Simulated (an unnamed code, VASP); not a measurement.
**Cross-check of Ta2O5 between VASP and the unnamed code**

One calculation is typed for both programs; each brings its own data sets. How far apart do they land? The cell is taken from a series of runs on this material, whose earlier steps may have relaxed, scaled, displaced or heated it; both programs get it as it stands.

Calculated with the unnamed code; plane waves, with VASP 6.6.1 beside it; G0W0 gap at LDA.

### 1. Set-up

The structure is monoclinic, space group P2/m (No. 10). Conventional cell: a = 3.726 Å, b = 3.863 Å, c = 6.763 Å, α = 90.00°, β = 105.12°, γ = 90.00°. Ta has 6 O at 1.89 to 2.19 Å nearest. Nearest to O lie 2 Ta at 1.93 Å. Nearest to O lie 3 Ta at 1.94 to 2.19 Å. O has 2 Ta at 1.89 Å nearest. Farther neighbours and most contacts between anions are not listed.

Coordinates:

```cif
data_structure
_symmetry_space_group_name_H-M 'P2/m'
_symmetry_Int_Tables_number 10
_cell_length_a 3.7262
_cell_length_b 3.8627
_cell_length_c 6.7632
_cell_angle_alpha 90.000
_cell_angle_beta 105.122
_cell_angle_gamma 90.000
_cell_volume 93.97
loop_
_atom_site_label
_atom_site_type_symbol
_atom_site_symmetry_multiplicity
_atom_site_Wyckoff_symbol
_atom_site_fract_x
_atom_site_fract_y
_atom_site_fract_z
_atom_site_occupancy
Ta1 Ta 2 m 0.64848 0.00000 0.78899 1
O1 O 2 n 0.65688 0.50000 0.79390 1
O2 O 2 m 0.19097 0.00000 0.87523 1
O3 O 1 g 0.50000 0.00000 0.50000 1
```

### 2. VASP: G0W0 gap, LDA

Quasiparticle shifts depend on high empty states and on the cores, so they are the hardest test of two PAW sets.

Lines of VASP's logs that name or quote its potential files are left out.

The run reads the wave functions of an earlier VASP run, which isn't shown here.

INCAR

```
SYSTEM = Ta2O5
PREC = Accurate
ENCUT = 440
ISMEAR = 0
SIGMA = 0.01
LREAL = .FALSE.
GGA = CA
NBANDS = 392
LASPH = .TRUE.
ALGO = EVGW0
NELMGW = 1
ENCUTGW = 140
NOMEGA = 64
PRECFOCK = Fast
NBANDSGW = 40
LWAVE = .FALSE.
LCHARG = .FALSE.
```

POSCAR

```
Ta2O5
1.0
    3.7261657735      0.0000000000      0.0000000000
    0.0000000000      3.8627157500      0.0000000000
   -1.7643738802      0.0000000000      6.5289594201
Ta O
2 5
Direct
    0.6484818007      0.0000000000      0.7889879678
    0.3515181993      0.0000000000      0.2110120322
    0.6568770737      0.5000000000      0.7939008234
    0.3431229263      0.5000000000      0.2060991766
    0.1909724426      0.0000000000      0.8752271999
    0.8090275574      0.0000000000      0.1247728001
    0.5000000000      0.0000000000      0.5000000000
```

KPOINTS

```
Automatic mesh
0
Gamma
4 4 2
0 0 0
```

Potentials, in the order of the species: Ta_sv_GW and O_GW (LDA family, release 64).

Command:

```sh
$ mpirun -np 8 vasp_std
```

Numbers of over 12 decimals in the logs are rounded to 6 here.

What it wrote:

```text
[banner, memory and clock lines left out]
running    8 mpi-ranks, on    1 nodes
 distrk:  each k-point on    8 cores,    1 groups
 distr:  one band on    1 cores,    8 groups

 POSCAR found type information on POSCAR TaO
 POSCAR found :  2 types and       7 ions
|                                                                             |
|           W    W    AA    RRRRR   N    N  II  N    N   GGGG   !!!           |
|           W    W   A  A   R    R  NN   N  II  NN   N  G    G  !!!           |
|           W    W  A    A  R    R  N N  N  II  N N  N  G       !!!           |
|           W WW W  AAAAAA  RRRRR   N  N N  II  N  N N  G  GGG   !            |
|           WW  WW  A    A  R   R   N   NN  II  N   NN  G    G                |
|           W    W  A    A  R    R  N    N  II  N    N   GGGG   !!!           |
|                                                                             |
|     For optimal performance we recommend to set                             |
|       NCORE = 2 up to number-of-cores-per-socket                            |
|     NCORE specifies how many cores store one orbital (NPAR=cpu/NCORE).      |
|     This setting can greatly improve the performance of VASP for DFT.       |
|     The default, NCORE=1 might be grossly inefficient on modern             |
|     multi-core architectures or massively parallel machines. Do your [...]  |
|     Unfortunately you need to use the default for GW and RPA                |
|     calculations (for HF NCORE is supported but not extensively tested      |
|     yet).                                                                   |
|                                                                             |

|                                                                             |
|           W    W    AA    RRRRR   N    N  II  N    N   GGGG   !!!           |
|           W    W   A  A   R    R  NN   N  II  NN   N  G    G  !!!           |
|           W    W  A    A  R    R  N N  N  II  N N  N  G       !!!           |
|           W WW W  AAAAAA  RRRRR   N  N N  II  N  N N  G  GGG   !            |
|           WW  WW  A    A  R   R   N   NN  II  N   NN  G    G                |
|           W    W  A    A  R    R  N    N  II  N    N   GGGG   !!!           |
|                                                                             |
|     The default for ENCUTGWSOFT is different in this version of VASP.       |
|     please manually set ENCUTGWSOFT =140 in the INCAR file.                 |
|                                                                             |

 LDA part: xc-table for (Slater(with rela. corr.)+CA(PZ))
 , standard interpolation
 found WAVECAR, reading the header
 POSCAR, INCAR and KPOINTS ok, starting setup
 FFT: planning ... GRIDC
 FFT: planning ... GRID_SOFT
 FFT: planning ... GRID
 reading WAVECAR
 the WAVECAR file was read successfully
 initial charge from wavefunction

 The Fermi energy was updated, please check that it is located mid-gap
 values below the HOMO (VB) or above the LUMO (CB) will cause erroneous energies
 E-fermi :   3.9196

 calculate exact exchange contribution
 the WAVEDER file was read successfully
energies w=
    0.000    0.000    0.968    0.000    1.935    0.000    2.897    0.000
    3.853    0.000    4.801    0.000    5.740    0.000    6.669    0.000
    7.587    0.000    8.492    0.000    9.386    0.000   10.267    0.000
   11.137    0.000   11.995    0.000   12.842    0.000   13.679    0.000
   14.508    0.000   15.328    0.000   16.142    0.000   16.951    0.000
   17.757    0.000   18.560    0.000   19.362    0.000   20.166    0.000
   20.973    0.000   21.785    0.000   22.604    0.000   23.433    0.000
   24.273    0.000   25.127    0.000   25.997    0.000   26.887    0.000
   27.801    0.000   28.740    0.000   29.710    0.000   30.714    0.000
   31.757    0.000   32.845    0.000   33.984    0.000   35.180    0.000
   36.442    0.000   37.779    0.000   39.201    0.000   40.720    0.000
   42.352    0.000   44.113    0.000   46.025    0.000   48.110    0.000
   50.401    0.000   52.933    0.000   55.751    0.000   58.913    0.000
   62.491    0.000   66.579    0.000   71.298    0.000   76.812    0.000
   83.343    0.000   91.205    0.000  100.849    0.000  112.955    0.000
  128.592    0.000  149.549    0.000  179.055    0.000  223.600    0.000
 responsefunction array rank=     368
 LDA part: xc-table for (Slater(with rela. corr.)+CA(PZ))
 , standard interpolation

 allocating   8 responsefunctions rank=   368
 shmem allocating  64 responsefunctions rank=   368
 response function shared by NCSHMEM nodes    1
 Doing            8  frequencies on each core in blocks of           64
NQ=   1    0.0000    0.0000    0.0000,
|.........|.........|.........|.........|.........|.........|.........|.........
 performed       1216000 updates of chi_q(r,r)
 total number of BLAS operations       1282.66 Gflops
NQ=   2    0.2500    0.0000    0.0000,
|.........|.........|.........|.........|.........|.........|.........|.........
 performed       2746000 updates of chi_q(r,r)
 total number of BLAS operations       2825.58 Gflops
NQ=   3    0.5000    0.0000    0.0000,
|.........|.........|.........|.........|.........|.........|.........|.........
 performed       3962000 updates of chi_q(r,r)
 total number of BLAS operations       4045.42 Gflops
NQ=   4    0.0000    0.2500    0.0000,
|.........|.........|.........|.........|.........|.........|.........|.........
 performed       5492000 updates of chi_q(r,r)
 total number of BLAS operations       5676.49 Gflops
NQ=   5    0.2500    0.2500    0.0000,
|.........|.........|.........|.........|.........|.........|.........|.........
 performed       7147000 updates of chi_q(r,r)
 total number of BLAS operations       7364.73 Gflops
NQ=   6    0.5000    0.2500    0.0000,
|.........|.........|.........|.........|.........|.........|.........|.........
 performed       8677000 updates of chi_q(r,r)
 total number of BLAS operations       8864.49 Gflops
NQ=   7    0.0000    0.5000    0.0000,
|.........|.........|.........|.........|.........|.........|.........|.........
 performed       9893000 updates of chi_q(r,r)
 total number of BLAS operations      10098.16 Gflops
NQ=   8    0.2500    0.5000    0.0000,
|.........|.........|.........|.........|.........|.........|.........|.........
 performed      11423000 updates of chi_q(r,r)
 total number of BLAS operations      11615.11 Gflops
NQ=   9    0.5000    0.5000    0.0000,
|.........|.........|.........|.........|.........|.........|.........|.........
 performed      12639000 updates of chi_q(r,r)
 total number of BLAS operations      12767.01 Gflops
NQ=  10    0.0000    0.0000    0.5000,
|.........|.........|.........|.........|.........|.........|.........|.........
 performed      13855000 updates of chi_q(r,r)
 total number of BLAS operations      13973.11 Gflops
NQ=  11    0.2500    0.0000    0.5000,
|.........|.........|.........|.........|.........|.........|.........|.........
 performed      15385000 updates of chi_q(r,r)
 total number of BLAS operations      15524.73 Gflops
NQ=  12    0.5000    0.0000    0.5000,
|.........|.........|.........|.........|.........|.........|.........|.........
 performed      16601000 updates of chi_q(r,r)
 total number of BLAS operations      16663.28 Gflops
NQ=  13    0.0000    0.2500    0.5000,
|.........|.........|.........|.........|.........|.........|.........|.........
 performed      18131000 updates of chi_q(r,r)
 total number of BLAS operations      18163.04 Gflops
NQ=  14    0.2500    0.2500    0.5000,
|.........|.........|.........|.........|.........|.........|.........|.........
 performed      19786000 updates of chi_q(r,r)
 total number of BLAS operations      19795.01 Gflops
NQ=  15    0.5000    0.2500    0.5000,
|.........|.........|.........|.........|.........|.........|.........|.........
 performed      21316000 updates of chi_q(r,r)
 total number of BLAS operations      21294.78 Gflops
NQ=  16    0.0000    0.5000    0.5000,
|.........|.........|.........|.........|.........|.........|.........|.........
 performed      22532000 updates of chi_q(r,r)
 total number of BLAS operations      22613.01 Gflops
NQ=  17    0.2500    0.5000    0.5000,
|.........|.........|.........|.........|.........|.........|.........|.........
 performed      24062000 updates of chi_q(r,r)
 total number of BLAS operations      24112.77 Gflops
NQ=  18    0.5000    0.5000    0.5000,
|.........|.........|.........|.........|.........|.........|.........|.........
 performed      25278000 updates of chi_q(r,r)
 total number of BLAS operations      25318.87 Gflops
 resolving degeneracies of screened two electron integrals

 calculate QP shifts <psi_nk| G(iteration)W_0 |psi_nk>: iteration 1
 entering main loop
```

From OUTCAR (step 2):

```text
ion  position               nearest neighbor table
   1  0.648  0.000  0.789-   7 1.89   3 1.93   3 1.93   5 1.94   5 1.95   6 2.19
   2  0.352  0.000  0.211-   7 1.89   4 1.93   4 1.93   6 1.94   6 1.95   5 2.19
   3  0.657  0.500  0.794-   1 1.93   1 1.93
   4  0.343  0.500  0.206-   2 1.93   2 1.93
   5  0.191  0.000  0.875-   1 1.94   1 1.95   2 2.19
   6  0.809  0.000  0.125-   2 1.94   2 1.95   1 2.19
   7  0.500  0.000  0.500-   1 1.89   2 1.89

  LATTYP: Found a simple monoclinic cell.
 ALAT       =     3.7261657735
 B/A-ratio  =     1.0366462430
 C/A-ratio  =     1.8150452508
 COS(beta)  =    -0.2608801231

 Subroutine GETGRP returns: Found  4 space group operations
 (whereof  4 operations were pure point group operations)

The static configuration has the point symmetry C_2h.

 Found     18 irreducible k-points:

   k-points           NKPTS =     18   k-points in BZ     NKDIM =     32   number of bands    NBANDS=    392

   dimension x,y,z NGX =    28 NGY =   28 NGZ =   48
   dimension x,y,z NGXF=    56 NGYF=   56 NGZF=   96

   ENCUT  =  440.0 eV  32.34 Ry    5.69 a.u.   6.37  6.61 11.57*2*pi/ulx,y,z

   NELECT =      56.0000    total number of electrons

  energy-cutoff  :      440.00
  volume of cell :       93.97
      direct lattice vectors                 reciprocal lattice vectors
     3.726165774  0.000000000  0.000000000     0.268372386  0.000000000  0.072524456
     0.000000000  3.862715750  0.000000000     0.000000000  0.258885216  0.000000000
    -1.764373880  0.000000000  6.528959420     0.000000000  0.000000000  0.153163764

 k-points in reciprocal lattice and weights: Automatic mesh
   0.00000000  0.00000000  0.00000000       0.031
   0.25000000  0.00000000  0.00000000       0.062
   0.50000000  0.00000000  0.00000000       0.031
   0.00000000  0.25000000  0.00000000       0.062
   0.25000000  0.25000000  0.00000000       0.125
   0.50000000  0.25000000  0.00000000       0.062
   0.00000000  0.50000000  0.00000000       0.031
   0.25000000  0.50000000  0.00000000       0.062
   0.50000000  0.50000000  0.00000000       0.031
[...]
0.25000000  0.50000000  0.50000000       0.062
   0.50000000  0.50000000  0.50000000       0.031

 E-fermi :   3.9196

 QP shifts <psi_nk| G(iteration)W_0 |psi_nk>: iteration 1
 for sc-GW calculations column KS-energies equals QP-energies in previous step
 and V_xc(KS)=  KS-energies - (<T + V_ion + V_H > + <T+V_H+V_ion>^1  + <V_x>^1)
 k-point   1 :       0.0000    0.0000    0.0000
  band No.  KS-energies  QP-energies   sigma(KS)   V_xc(KS)     V^pw_x(r,r')   Z            occupation Imag(sigma)
    ...
     25       1.9638       1.4277     -21.3164     -20.5987     -25.8006       0.7469       2.0000       0.2941
     26       2.0564       1.5931     -19.5071     -18.8648     -23.8011       0.7213       2.0000       0.3375
     27       2.2427       1.7429     -21.5135     -20.8474     -25.9252       0.7504       2.0000       0.2836
     28       2.2567       1.8388     -20.0582     -19.4851     -24.2812       0.7293       2.0000       0.3141
     29       5.0540       6.1829     -13.6228     -15.0411      -9.3737       0.7959       0.0000      -0.2217
     30       5.4364       6.6066     -13.7902     -15.2664      -9.3840       0.7927       0.0000      -0.2362
     31       5.5535       6.7383     -13.8244     -15.3229      -9.3922       0.7907       0.0000      -0.2391
     32       7.3096       8.5336     -15.6149     -17.2158     -11.4909       0.7646       0.0000      -0.2756
    ...

 k-point   2 :       0.2500    0.0000    0.0000
  band No.  KS-energies  QP-energies   sigma(KS)   V_xc(KS)     V^pw_x(r,r')   Z            occupation Imag(sigma)
    ...
     25       1.7312       1.1483     -21.2944     -20.5159     -25.7519       0.7487       2.0000       0.2965
     26       1.9290       1.4503     -19.3179     -18.6556     -23.6122       0.7228       2.0000       0.3421
     27       1.9611       1.4360     -21.2175     -20.5179     -25.5336       0.7505       2.0000       0.2853
     28       2.1405       1.6911     -19.7528     -19.1338     -24.0363       0.7260       2.0000       0.3280
     29       5.3584       6.5163     -13.7796     -15.2398      -9.4617       0.7930       0.0000      -0.2303
     30       6.1695       7.3391     -14.6381     -16.1327     -10.5026       0.7826       0.0000      -0.2402
     31       6.1732       7.4300     -14.1847     -15.7825      -9.6313       0.7866       0.0000      -0.2616
     32       6.4817       7.6704     -15.0791     -16.6077     -10.9788       0.7777       0.0000      -0.2482
    ...

 k-point   3 :       0.5000    0.0000    0.0000
  band No.  KS-energies  QP-energies   sigma(KS)   V_xc(KS)     V^pw_x(r,r')   Z            occupation Imag(sigma)
    ...
     25       1.7357       1.1662     -21.2016     -20.4418     -25.5930       0.7494       2.0000       0.2941
     26       1.7455       1.1611     -21.3296     -20.5494     -25.8145       0.7490       2.0000       0.2975
     27       1.8886       1.3999     -19.2577     -18.5795     -23.6152       0.7205       2.0000       0.3512
     28       2.0852       1.6326     -19.6959     -19.0708     -23.9730       0.7241       2.0000       0.3293
     29       5.2566       6.4103     -13.6759     -15.1282      -9.3521       0.7944       0.0000      -0.2285
     30       5.8316       7.0756     -14.0982     -15.6776      -9.6840       0.7877       0.0000      -0.2513
     31       6.8493       8.0611     -15.0102     -16.5781     -10.7535       0.7729       0.0000      -0.2656
     32       7.5890       8.8390     -15.7398     -17.3804     -11.4754       0.7620       0.0000      -0.2932
    ...

 k-point   4 :       0.0000    0.2500    0.0000
  band No.  KS-energies  QP-energies   sigma(KS)   V_xc(KS)     V^pw_x(r,r')   Z            occupation Imag(sigma)
    ...
     25       0.9449       0.4065     -18.9479     -18.2093     -23.4291       0.7290       2.0000       0.3722
     26       1.2666       0.7901     -19.2228     -18.5690     -23.5302       0.7287       2.0000       0.3581
     27       1.3878       0.9604     -19.6770     -19.0984     -23.6794       0.7387       2.0000       0.3120
     28       2.1708       1.6933     -19.8574     -19.2005     -24.3147       0.7269       2.0000       0.3314
     29       6.7351       7.9300     -15.0447     -16.5904     -10.8962       0.7730       0.0000      -0.2586
     30       7.0740       8.3040     -15.3314     -16.9391     -11.0467       0.7651       0.0000      -0.2782
     31       7.1365       8.3777     -15.2644     -16.8835     -10.9381       0.7666       0.0000      -0.2821
     32       7.8184       9.1026     -15.1896     -16.8683     -10.5625       0.7650       0.0000      -0.3260
    ...

[... 4 further parts left out ...]
```

### Rerun on a finer frequency grid

VASP gave no warning about it, but the frequency grid of VASP's run of step 2 is coarse. The input set NOMEGA = 64 and nothing else about the grid, which reaches 224 eV with a spacing of 0.88 eV near 10 eV. A coarse grid also brings a wide broadening, because the default CSHIFT goes as OMEGAMAX/NOMEGA, and that shifts the quasiparticle levels.

The rerun takes more frequencies, sets the end of the grid's dense part (OMEGAMAX), and fixes CSHIFT so that grid and broadening can be tested one at a time. After a fresh ground state and empty bands, the GW step runs with these changes:

```diff
-NOMEGA = 64
+NOMEGA = 384
+MAXMEM = 1400
+OMEGAMAX = 30
+CSHIFT = 0.2
```

MAXMEM only caps each rank's memory. The series that tests it:

| run | NOMEGA | OMEGAMAX (eV) | CSHIFT (eV) | spacing near 10 eV (eV) | gap (eV) |
| --- | --- | --- | --- | --- | --- |
| first run | 64 | default | default | 0.88 | 3.700 |
| the same again | 64 | default | default | 0.88 | 3.700 |
| test | 192 | 30 | 0.4 | 0.30 | 3.586 |
| test | 192 | 30 | 0.2 | 0.30 | 3.573 |
| rerun | 384 | 30 | 0.2 | 0.15 | 3.569 |

Doubling the grid from 192 to 384 points moves the gap by 4 meV. Halving the broadening from 0.4 to 0.2 eV moves it by 13 meV. So the frequency integration is now good to about 0.02 eV. The first run was on 8 MPI ranks of Intel Xeon 6975P-C (Granite Rapids), shared host. The new runs used another build of VASP 6.6.1, on 8 MPI ranks of AMD EPYC (Zen 3) in a virtual machine, shared host.

The quasiparticle gap on this mesh is 3.57 eV, not 3.70 eV: the first grid put it 0.13 eV (4 %) too high. The smallest direct gap goes from 4.34 to 4.21 eV. Any other number that rests on VASP's first quasiparticle levels is still that of the coarse grid. The reruns keep the bands, response cutoff and k mesh of the first, so they say nothing about convergence in those.

(Part 1 of 2 ends here.)

[Lines on the potential files, build, host, timing and source positions are cut from VASP's logs without a mark.]

[Logs are printed without paths, hosts, clocks, repeated set-up lines and the standing remarks that a program may print on its own settings, such as how far it seeks lower states.]

[Hosts, paths, dates, database ids (printed as entryN), source tags and the programs' standing remarks are cut or masked in the printed files.]
